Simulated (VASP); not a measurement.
Wanted: the native input for a VASP 6.6.1 run.

```yaml
Task: relaxation of cell and atoms
Functional: PBE
Potentials_or_basis: VASP PAW PBE potentials, release 64 (Ca_sv, V_sv)
Cutoff: 600 eV
k_mesh: 6 × 6 × 6
Occupations: gaussian, width 0.1 eV
Spin: collinear spin, ferromagnetic start
Starting_moments: "[0.15, 0.93, 0.93] μB"
Dipole_correction: no
Further_INCAR_settings: ALGO = Normal; EDIFF = 1e-07; IBRION = 2; EDIFFG = -0.04; NSW = 90; ISIF = 3
```

The structure of CaV2 lies in POSCAR:

```
CaV2
1.0
    0.0000000000      2.9790347585      2.9790347585
    2.9790347585      0.0000000000      2.9790347585
    2.9790347585      2.9790347585      0.0000000000
Ca V
1 2
Direct
    0.0000000000      0.0000000000      0.0000000000
    0.2500000000      0.2500000000      0.2500000000
    0.7500000000      0.7500000000      0.7500000000
```

One way to write it, as run:

INCAR

```
PREC     = Accurate       # precision mode
ENCUT    = 600            # plane-wave cutoff, eV
EDIFF    = 1E-7           # SCF threshold, eV
ISMEAR   = 0              # smearing method
SIGMA    = 0.1            # smearing width, eV
LREAL    = False          # projectors in reciprocal space
LASPH    = True           # aspherical terms in the spheres
NELM     = 150            # most SCF steps
ALGO     = Normal         # electronic algorithm
ISIF     = 3              # what is computed and relaxed
LWAVE    = False          # write WAVECAR
LCHARG   = False          # write CHGCAR
ISPIN    = 2              # spin polarisation
MAGMOM   = 0.15 0.93 0.93 # initial moments
LORBIT   = 11             # projections on sites
LMAXMIX  = 4              # l up to which the mixer works
GGA      = PE             # functional
IBRION   = 2              # ionic algorithm
NSW      = 90             # ionic steps
EDIFFG   = -0.04          # ionic threshold
```

KPOINTS

```
regular mesh
0
Gamma
  6 6 6
```

Potentials or basis: VASP PAW PBE potentials, release 64 (Ca_sv, V_sv).

Command:

```bash
$ cat potpaw_PBE.64/Ca_sv/POTCAR potpaw_PBE.64/V_sv/POTCAR > POTCAR
$ mpirun -np 1 vasp_std > vasp.out
```

It gave:

* Relaxed volume: 28.91 Å³/atom
* Relaxed cell: a = 4.969 Å, b = 4.969 Å, c = 4.969 Å, α = 60.00°, β = 60.00°, γ = 60.00°
* Space group after relaxing (to 0.1 Å): Fm-3m (No. 225)
* Energy gained by relaxing: 432.7 meV/atom
* Ionic steps: 4
* Pressure after relaxing: -0.1 GPa
* Net moment: 8.27 μB per cell
* Site moments: Ca +0.28; V +3.01 μB
* Valence electrons inside the program's atomic spheres: Ca 8.26; V 11.35

Caveat: the volume moved by over 15 % at a fixed basis, so the end points are rough; the highest band isn't always empty, so the run may have too few bands.

Run time: 3.1 min on 1 thread of Intel(R) Xeon(R) 6975P-C (Granite Rapids), on a shared host, peak memory 0.26 GiB.

A second look at the settings:

There is a warning in the output of the VASP run above:

```
Your highest band is occupied at some k-points! Unless you are
performing a calculation for an insulator or semiconductor, without
unoccupied bands, you have included TOO FEW BANDS!! Please increase
the parameter NBANDS in file INCAR to ensure that the highest band
is unoccupied at all k-points. It is always recommended to include
a few unoccupied bands to accelerate the convergence of
molecular-dynamics runs (even for insulators or semiconductors),
since the presence of unoccupied bands improves wavefunction
prediction and helps to suppress 'band-crossings'.
```

With 23 bands the highest one wasn't always empty. A run without an empty band can't tell whether further states should be occupied, and if they should, its results are off.

The run was repeated with this line in the INCAR, and nothing else changed:

```
NBANDS = 33
```

The warning no longer appears.

|  | first run | second run |
| --- | --- | --- |
| energy per atom, σ → 0 (eV) | -4.7146 | -4.7195 |
| relaxed volume per atom (Å³) | 28.91 | 28.96 |
| relaxed length of the first cell vector (Å) | 4.969 | 4.971 |
| size of the cell's net moment (μB) | 8.27 | 8.39 |

With the change the net moment rises by 0.12 μB and the energy per atom falls by 0.0049 eV. As far as this setting goes, the second run's values are the better ones. But the second run ends far from its input cell, whose plane waves it kept, so it should be relaxed again from there. The other settings and the input cell are as before, and weren't tested.

Both runs used VASP 6.6.1, the later one in a build with local bug fixes that don't change this comparison. The second took 5.2 min on one core of an Intel Xeon Platinum 8259CL, on a shared host.
